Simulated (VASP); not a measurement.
# Ru: surface energy and work function by face, part 5 of 5

How do surface energy, work function and relaxation of Ru depend on the face?

VASP 6.6.1; PBEsol; plane waves and PAW (Ru).

So far. Step 5 (Potential and states of the slab, 8 atoms, face …): The vacuum level lies 5.11 eV above the Fermi level at the upper face; both faces agree, as the slab has next to no dipole. Step 6 (Surface relaxation, 12 atoms, face Ru(10-10)): The run ended after 13 ionic steps, 0.122 eV below its first step, once the forces on the free atoms met EDIFFG = -0.03.

**7. Vacuum level and density of states, 12 atoms, face Ru(10-10)**

The input, INCAR:

```
SYSTEM = Ru
PREC = Normal
ENCUT = 320
EDIFF = 1E-06
NELM = 120
ISMEAR = 1
SIGMA = 0.15
LREAL = .FALSE.
ALGO = Fast
GGA = PS
NBANDS = 60
LASPH = .TRUE.
LORBIT = 11
LWAVE = .FALSE.
LCHARG = .TRUE.
KPAR = 4
IDIPOL = 3
LDIPOL = .TRUE.
DIPOL = 0.5 0.5 0.5
LVHAR = .TRUE.
LVACPOTAV = .TRUE.
NEDOS = 1500
```

The input, POSCAR:

```
Ru
1.0
    2.6867522658      0.0000000000      0.0000000000
    0.0000000000      4.2307981876      0.0000000000
    0.0000000000      0.0000000000     27.4095771512
Ru
12
Direct
    0.0000000000      0.0000000000      0.2775725565
    0.5000000000      0.0000000000      0.3580062724
    0.5000000000      0.5000000000      0.3023681707
    0.0000000000      0.0000000000      0.4436096307
    0.0000000000      0.5000000000      0.3866001492
    0.5000000000      0.0000000000      0.5280636997
    0.5000000000      0.5000000000      0.4719363003
    0.0000000000      0.0000000000      0.6133998508
    0.0000000000      0.5000000000      0.5563903693
    0.5000000000      0.0000000000      0.6976318293
    0.5000000000      0.5000000000      0.6419937276
    0.0000000000      0.5000000000      0.7224274435
```

The input, KPOINTS:

```
Automatic mesh
0
Gamma
11 7 1
0 0 0
```

PAW data sets: Ru (PBE family, release 64).

The run is started by

```
mpirun -np 4 vasp_std
```

The program printed:

```text
[... set-up lines as in an earlier step ...]
 entering main loop
       N       E                     dE             d eps       ncg     rms          rms(c)
DAV:   1     0.464277201346E+03    0.46428E+03   -0.33849E+04  2904   0.970E+02
DAV:   2    -0.873409505538E+02   -0.55162E+03   -0.51219E+03  3204   0.257E+02
DAV:   3    -0.125397248726E+03   -0.38056E+02   -0.36069E+02  4248   0.589E+01
DAV:   4    -0.127103163322E+03   -0.17059E+01   -0.16536E+01  3872   0.122E+01
DAV:   5    -0.127177631111E+03   -0.74468E-01   -0.73845E-01  4424   0.245E+00    0.464E+01
RMM:   6    -0.133804836891E+03   -0.66272E+01   -0.55260E+01  3640   0.235E+01    0.293E+01
RMM:   7    -0.215547916709E+03   -0.81743E+02   -0.18984E+02  4993   0.409E+01    0.520E+01
RMM:   8    -0.147372764169E+03    0.68175E+02   -0.47049E+01  3781   0.174E+01    0.336E+01
RMM:   9    -0.125883086341E+03    0.21490E+02   -0.26969E+01  3546   0.150E+01    0.226E+01
RMM:  10    -0.119505755084E+03    0.63773E+01   -0.31333E+01  3727   0.132E+01    0.114E+01
RMM:  11    -0.117817077536E+03    0.16887E+01   -0.44452E+00  3304   0.705E+00    0.745E+00
RMM:  12    -0.117880722005E+03   -0.63644E-01   -0.17292E+00  3705   0.309E+00    0.622E+00
RMM:  13    -0.117871546896E+03    0.91751E-02   -0.39815E-01  4355   0.131E+00    0.569E+00
RMM:  14    -0.117889216700E+03   -0.17670E-01   -0.62340E-02  4278   0.464E-01    0.581E+00
RMM:  15    -0.117880614019E+03    0.86027E-02   -0.23813E-02  3650   0.446E-01    0.528E+00
RMM:  16    -0.117812293828E+03    0.68320E-01   -0.32752E-02  3694   0.511E-01    0.451E+00
RMM:  17    -0.117558466660E+03    0.25383E+00   -0.30148E-01  5125   0.130E+00    0.203E+00
RMM:  18    -0.117548555787E+03    0.99109E-02   -0.17906E-02  4091   0.275E-01    0.194E+00
RMM:  19    -0.117533979629E+03    0.14576E-01   -0.29488E-02  3997   0.377E-01    0.164E+00
RMM:  20    -0.117533016725E+03    0.96290E-03   -0.23639E-02  4084   0.409E-01    0.101E+00
RMM:  21    -0.117537310161E+03   -0.42934E-02   -0.14486E-02  3829   0.337E-01    0.851E-01
RMM:  22    -0.117532439824E+03    0.48703E-02   -0.37377E-03  3462   0.194E-01    0.813E-01
RMM:  23    -0.117529737641E+03    0.27022E-02   -0.27075E-03  3414   0.157E-01    0.470E-01
RMM:  24    -0.117527829342E+03    0.19083E-02   -0.49538E-03  3766   0.167E-01    0.973E-02
RMM:  25    -0.117527886576E+03   -0.57234E-04   -0.73596E-04  4086   0.624E-02    0.419E-02
RMM:  26    -0.117527963418E+03   -0.76842E-04   -0.45809E-04  3815   0.479E-02    0.639E-02
RMM:  27    -0.117527949117E+03    0.14301E-04   -0.96331E-05  3215   0.374E-02    0.293E-02
RMM:  28    -0.117527971857E+03   -0.22740E-04   -0.26506E-05  3561   0.124E-02    0.882E-03
RMM:  29    -0.117528001325E+03   -0.29467E-04   -0.13762E-05  3374   0.114E-02    0.137E-02
RMM:  30    -0.117528030808E+03   -0.29483E-04   -0.51714E-06  2434   0.631E-03    0.753E-03
RMM:  31    -0.117528054710E+03   -0.23903E-04   -0.48790E-06  2447   0.607E-03    0.479E-03
RMM:  32    -0.117528071176E+03   -0.16465E-04   -0.10986E-06  1841   0.398E-03    0.325E-03
RMM:  33    -0.117528081908E+03   -0.10732E-04   -0.60886E-07  1784   0.247E-03    0.184E-03
RMM:  34    -0.117528085791E+03   -0.38839E-05   -0.27789E-07  1474   0.146E-03    0.231E-03
RMM:  35    -0.117528087503E+03   -0.17114E-05   -0.13949E-07  1034   0.109E-03    0.129E-03
RMM:  36    -0.117528087786E+03   -0.28274E-06   -0.74420E-08   919   0.101E-03
 [... a notice as in an earlier step ...]

   1 F= -.11752809E+03 E0= -.11752331E+03  d E =-.143248E-01
```

The job ended after 54 s (4 MPI ranks of AMD EPYC 9R45, shared host; peak memory 1 GiB; 3.4 min of CPU time).

From OUTCAR (step 7):

```text
   NELECT =      96.0000    total number of electrons

 E-fermi :   4.2218

 k-point     1 :       0.0000    0.0000    0.0000
  band No.  band energies     occupation
    ...
     48       3.1879      2.00000
     49       3.2695      2.00000
     50       3.3983      2.00000
     51       3.5979      2.00000
     52       4.1367      1.80942
     53       4.4513     -0.05255
     54       4.4850     -0.03244
     55       4.4916     -0.02893
     56       5.1186     -0.00000
     57       5.2254     -0.00000
    ...

  Total       -5.8674867     -2.9060310     -0.4466137      0.0000000      0.0000000      0.0000000
  in kB      -30.1724395    -14.9437144     -2.2966262      0.0000000      0.0000000      0.0000000
  external PRESSURE =     -15.8042600 kB  Pullay stress =       0.0000000 kB

 POSITION                                       TOTAL-FORCE (eV/Angst)
 -----------------------------------------------------------------------------------
      0.00000      0.00000      7.60815         0.000000      0.000000     -0.002670
      1.34338      0.00000      9.81280         0.000000      0.000000     -0.002272
      1.34338      2.11540      8.28778         0.000000      0.000000      0.001585
      0.00000      0.00000     12.15915         0.000000      0.000000      0.016789
      0.00000      2.11540     10.59655         0.000000      0.000000     -0.007213
      1.34338      0.00000     14.47400         0.000000      0.000000      0.013410
      1.34338      2.11540     12.93557         0.000000      0.000000     -0.013410
      0.00000      0.00000     16.81303         0.000000      0.000000      0.007213
      0.00000      2.11540     15.25042         0.000000      0.000000     -0.016789
      1.34338      0.00000     19.12179         0.000000      0.000000     -0.001585
      1.34338      2.11540     17.59678         0.000000      0.000000      0.002272
      0.00000      2.11540     19.80143         0.000000      0.000000      0.002670
 -----------------------------------------------------------------------------------
    total drift:                                0.000000      0.000000     -0.000000

  FREE ENERGIE OF THE ION-ELECTRON SYSTEM (eV)
  ---------------------------------------------------
  free  energy   TOTEN  =      -117.5280877856 eV

  energy  without entropy=     -117.5137630329  energy(sigma->0) =     -117.52331287

 vacuum level on the upper side and lower side of the slab         9.137         9.137

[... 9 parts as in an earlier step ...]

[... 9 further parts left out ...]
```

Numbers from this step:

| Property | Result |
| --- | --- |
| electronic cycles | 36 |
| Fermi energy | 4.222 eV |
| vacuum levels | 9.137, 9.137 eV |
| work functions of the upper and lower face | 4.915, 4.915 eV |

The planar average of the electrostatic potential oscillates, so the rows of the table below give means over windows of 2.34 Å about each position, cut where the curve ends. Its maxima inside the range that stand out by 2 % of the span (Å: eV): 9.0: -7.57, 11.4: -6.77, 13.7: -7.13, 16.0: -6.77, 18.4: -7.57. Its minima: 8.0: -20.2, 10.2: -19.2, 12.6: -19.3, 14.8: -19.3, 17.2: -19.2, 19.4: -20.2.

Zero at the Fermi level. The planar average of the electrostatic potential by height; means over each step:

```
height (Å)  planar average of the electrostatic potential (eV)
      1.17                                                4.92
      3.51                                                4.91
      5.85                                                3.26
      8.19                                               -13.1
     10.53                                               -12.9
     12.87                                               -12.9
     15.21                                               -12.9
     17.55                                               -13.1
     19.89                                               -10.7
     22.23                                                4.65
     24.57                                                4.92
     26.91                                                4.92
```

Density of states in the PAW spheres, an atom over height of the layer and energy from the Fermi level.

Ten even steps from '_' (0.01 states/eV) to '@' (1.94 states/eV), each cell a mean:
```
****++====----====++****
@@##======++++======##@@
==++----------------++==
**++================++**
@@**++==++++++++==++**@@
@@**++**########**++**@@
%%**++##%%####%%##++**%%
@@%%##@@%%@@@@%%@@##%%@@
########**####**########
++**%%############%%**++
**##**++++====++++**##**
##%%******####******%%##
--++++++++++++++++++++--
==**##**##%%%%##**##**==
==++**++++++++++++**++==
++##@@%%**####**%%@@##++
--++@@%%########%%@@++--
..::++==++++++++==++::..
____....________....____
________________________
________________________
________________________
```
Columns: height of the layer (Å) from 7.6 to 19.8 (not evenly spaced); rows upwards: energy from the Fermi level (eV) from -7.9 to 0.5.

Valence density in the ca plane at fractional y = 0.000, with atoms of Ru within 0.2 Å of it. It is the smooth field of the valence electrons, not physical close to the nuclei.

Ten even steps from '0' (0.0 e/Å³) to '9' (2.8 e/Å³), each cell a mean:
```
11111113687411111111368741111110000000000000
12332112354211233211235421123321000000000000
13675211122112467421122211246641000000000000
24896311111112589631111111259962000000000000
24785211111112478521111111258852000000000000
12453211233211345311134321135431000000000000
11221112576311122111257631112210000000000000
11111113698421111111379841111110000000000000
```
Columns run along c (16.0 Å, from fractional 0.32 to 0.90 of the cell), rows up along a (2.7 Å). Atoms in or near the plane, at fractional coordinates: Ru at (0.36, 0.50), Ru at (0.44, 0.00), Ru at (0.53, 0.50), Ru at (0.61, 0.00), Ru at (0.70, 0.50).

The map of layer states is cut here 0.5 eV above the Fermi level, so it leaves out the states above that.

The vacuum level lies 4.92 eV above the Fermi level at the upper face; both faces agree, as the slab has next to no dipole.

The program found no field-free point at its default tolerance, but its printed level agrees with the flat part of the planar average.

On this mesh the fine structure of the density of states is sampling noise, and high empty states may be cut by the number of bands.

**8. The faces side by side**

This step: surfaces of a metal, PBEsol; plane waves and PAW (VASP 6.6.1).

This step runs nothing: it gathers the runs above.

Symmetric slabs, all atoms free. All faces:

```
     face  layers  area a surface atom (Å²)  work function (eV)  surface energy as cut (J/m²)  surface energy relaxed (J/m²)  change of the top spacing (%)
 Ru(0001)       8                     6.252               5.109                          3.09                          3.003                          -3.69
Ru(10-10)      12                     11.37               4.915                         3.525                          3.439                         -12.37
```

Each surface energy is the slab's energy less its number of atoms times the bulk energy of -10.2003 eV, over twice the cell's area.

**9. Outcome**

```
Ru(0001)  : 3.00 J/m², 5.11 eV
Ru(10-10) : 3.44 J/m², 4.92 eV
```

The cheapest face is Ru(0001) at 3.00 J/m², against 3.44 for Ru(10-10). The work functions are 5.11 eV for Ru(0001) and 4.92 eV for Ru(10-10). The densest face has the highest work function, as the smoothing of the electron density over an open face lowers the surface dipole. The densest face is also the cheapest, since it cuts the fewest bonds an area. The top spacing changes by -3.7 % on Ru(0001) and -12.4 % on Ru(10-10). Of the two ends of the prism face, the one with the short outer spacing was run. One thickness was run for each face, and bulk and slab meshes don't match, which leaves some hundredths of a J/m². The cells are 1 × 1 and can't reconstruct. In 2 of the runs the program warns that the highest band is occupied, so too few bands may distort their numbers, and shifts that rest on them are no clean test of a setting.

**Rerun: too few bands**

The run discussed here is shown in an earlier part, not in this one.

The log of the work-function run of Ru at PBEsol with 8 atoms has this warning:

```text
 -----------------------------------------------------------------------------
|                                                                             |
|               ----> ADVICE to this user running VASP <----                  |
|                                                                             |
|     Your highest band is occupied at some k-points! Unless you are          |
|     performing a calculation for an insulator or semiconductor, without     |
|     unoccupied bands, you have included TOO FEW BANDS!! Please increase     |
|     the parameter NBANDS in file INCAR to ensure that the highest band      |
|     is unoccupied at all k-points. It is always recommended to include      |
|     a few unoccupied bands to accelerate the convergence of                 |
|     molecular-dynamics runs (even for insulators or semiconductors),        |
|     since the presence of unoccupied bands improves wavefunction            |
|     prediction and helps to suppress 'band-crossings'.                      |
|                                                                             |
 -----------------------------------------------------------------------------
```

With 40 bands, the top one holds electrons at some k points. With no empty band above it, the run can't tell whether further states should hold some too. If they should, the Fermi level and all that follows from it are off.

The log of the same run has this warning:

```text
 -----------------------------------------------------------------------------
|                                                                             |
|           W    W    AA    RRRRR   N    N  II  N    N   GGGG   !!!           |
|           W    W   A  A   R    R  NN   N  II  NN   N  G    G  !!!           |
|           W    W  A    A  R    R  N N  N  II  N N  N  G       !!!           |
|           W WW W  AAAAAA  RRRRR   N  N N  II  N  N N  G  GGG   !            |
|           WW  WW  A    A  R   R   N   NN  II  N   NN  G    G                |
|           W    W  A    A  R    R  N    N  II  N    N   GGGG   !!!           |
|                                                                             |
|     Did not find any points to average over, which means that no vacuum     |
|     field-free region was found. Please increase the size of  your cell     |
|     in the dimension of the dipole correction to obtain accurate            |
|     workfunction values.                                                    |
|                                                                             |
 -----------------------------------------------------------------------------
```

Levels are measured from the potential in the vacuum, so it has to be flat there. Widening the vacuum shows whether it was wide enough.

The rerun has more bands and has 16 Å more vacuum, with the slab unchanged. Changes to INCAR:

```diff
-NBANDS = 40
+NBANDS = 64
```

The runs side by side:

| run | bands | cell height (Å) | work function, upper face (eV) | wall time |
| --- | --- | --- | --- | --- |
| first run | 40 | 29.8 | 5.109 | 27 s |
| the same again | 40 | 29.8 | 5.109 | 40 s |
| test | 56 | 37.8 | 5.111 | 55 s |
| rerun | 64 | 45.8 | 5.112 | 76 s |

The last step of the series changes these results by at most 0.001 eV, which is about how well the rerun is converged in these settings. The warning on the bands is gone from the rerun's log. The rerun's log still has the warning on the vacuum. The first run was on 4 MPI ranks of AMD EPYC 9R45 (Zen 5), shared host. The new runs used another build of VASP 6.6.1, on 4 MPI ranks of AMD EPYC (Zen 4) in a virtual machine, shared host.

The work function at the upper face goes from 5.109 to 5.112 eV (+0.1 %). The other numbers above are still those of the first settings.

[Lines on the potential files, build, host, timing and source positions are cut from VASP's logs without a mark.]

[Logs are printed without paths, hosts, clocks, repeated set-up lines and the standing remarks that a program may print on its own settings, such as how far it seeks lower states.]

[Hosts, paths, dates, database ids (printed as entryN), source tags and the programs' standing remarks are cut or masked in the printed files.]

[Runs that stopped without an error message from VASP are left out.]

[In band tables of VASP the shares of atoms and orbitals are scaled to a sum of 1 inside the atoms' spheres.]
